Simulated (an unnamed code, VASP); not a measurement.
MgO in VASP and in the unnamed code

Contents of INCAR:

```
PREC = Accurate
ENCUT = 600
EDIFF = 1E-6
ISMEAR = 0
SIGMA = 0.05
LREAL = F
LASPH = T
NELM = 120
ALGO = Normal
ISIF = 2
LWAVE = F
LCHARG = T
GGA = CA
LELF = T
LVHAR = T
NBANDS = 15
GGA_COMPAT = F
```

The input KPOINTS:

```
Automatic mesh
0
Gamma
  9 9 8
```

POSCAR

```
MgO
1.0
    3.0261615305      0.0000000000      0.0000000000
   -1.5130807653      2.6207327614      0.0000000000
    0.0000000000      0.0000000000      2.5992896000
Mg O
1 1
Direct
    0.0000000000      0.0000000000      0.0000000000
    0.3333333333      0.6666666667      0.5000000000
```

Input for the unnamed code:

```yaml
crystal:
  lattice:
    - [3.0261615305, 0.0, 0.0]
    - [-1.5130807653, 2.6207327614, 0.0]
    - [0.0, 0.0, 2.5992896]
  atoms:
    - { symbol: Mg, position: [0.0, 0.0, 0.0] }
    - { symbol: O, position: [0.3333333333, 0.6666666667, 0.5] }
basis:
  ecutwfc: 420
kpoints:
  mp_grid: { grid: [9, 9, 8] }
hamiltonian:
  xc: lda
scf:
  occupations: { method: gaussian, width: 0.05 }
output:
  forces: true
  stress: true
  eigenvalues: true
```

Change from the starting cell: strain +0.030 along x and y, -0.030 along z, atoms carried along.

Alike in both runs: task single point; functional LDA; k mesh 9 × 9 × 8; occupations gaussian, width 0.05 eV; no spin polarisation.

```csv
,VASP,unnamed code
version,VASP 6.6.1,unnamed code
potentials or method,"VASP PAW LDA potentials, release 64 (Mg_sv, O), cutoff 600 eV","scalar-relativistic, plane waves, PAW"
valence electrons in the cell,16,16
```

|  | VASP | unnamed code | unnamed code less VASP |
| --- | --- | --- | --- |
| gap on the k mesh at the Fermi level (eV) | 2.33 | 2.30 | -0.022 |
| least direct gap on the mesh (eV) | 2.62 | 2.60 | -0.022 |

LDA's correlation is that of Perdew and Zunger in VASP and of Perdew and Wang (1992) in the unnamed code.

Noted on VASP's run: the cutoff is short for stress, so the pressure is rough.

A closer look at the VASP input:

There is a fault in the input of the VASP run above. ENCUT = 600 eV leaves little margin over the default cutoff (ENMAX) of the Mg_sv potential. An incomplete basis shows most in the stress, where it acts as a false pressure (Pulay stress), and so also in a relaxed cell. The usual choice for stresses is about 1.3 times the largest ENMAX.

The run was repeated with this line in the INCAR, and nothing else changed:

```
ENCUT = 650
```

|  | first run | second run |
| --- | --- | --- |
| pressure (GPa) | -10.93 | -11.24 |
| gap on the k mesh (eV) | 2.33 | 2.32 |

With the change the pressure falls by 0.31 GPa. As far as this setting goes, the second run's values are the better ones. The other settings and the input cell are as before, and weren't tested.

Both runs used VASP 6.6.1, the later one in a build with local bug fixes that don't change this comparison.

The VASP run was launched with:

```sh
cat potpaw_LDA.64/Mg_sv/POTCAR potpaw_LDA.64/O/POTCAR > POTCAR
mpirun -np 1 vasp_std > vasp.out
```
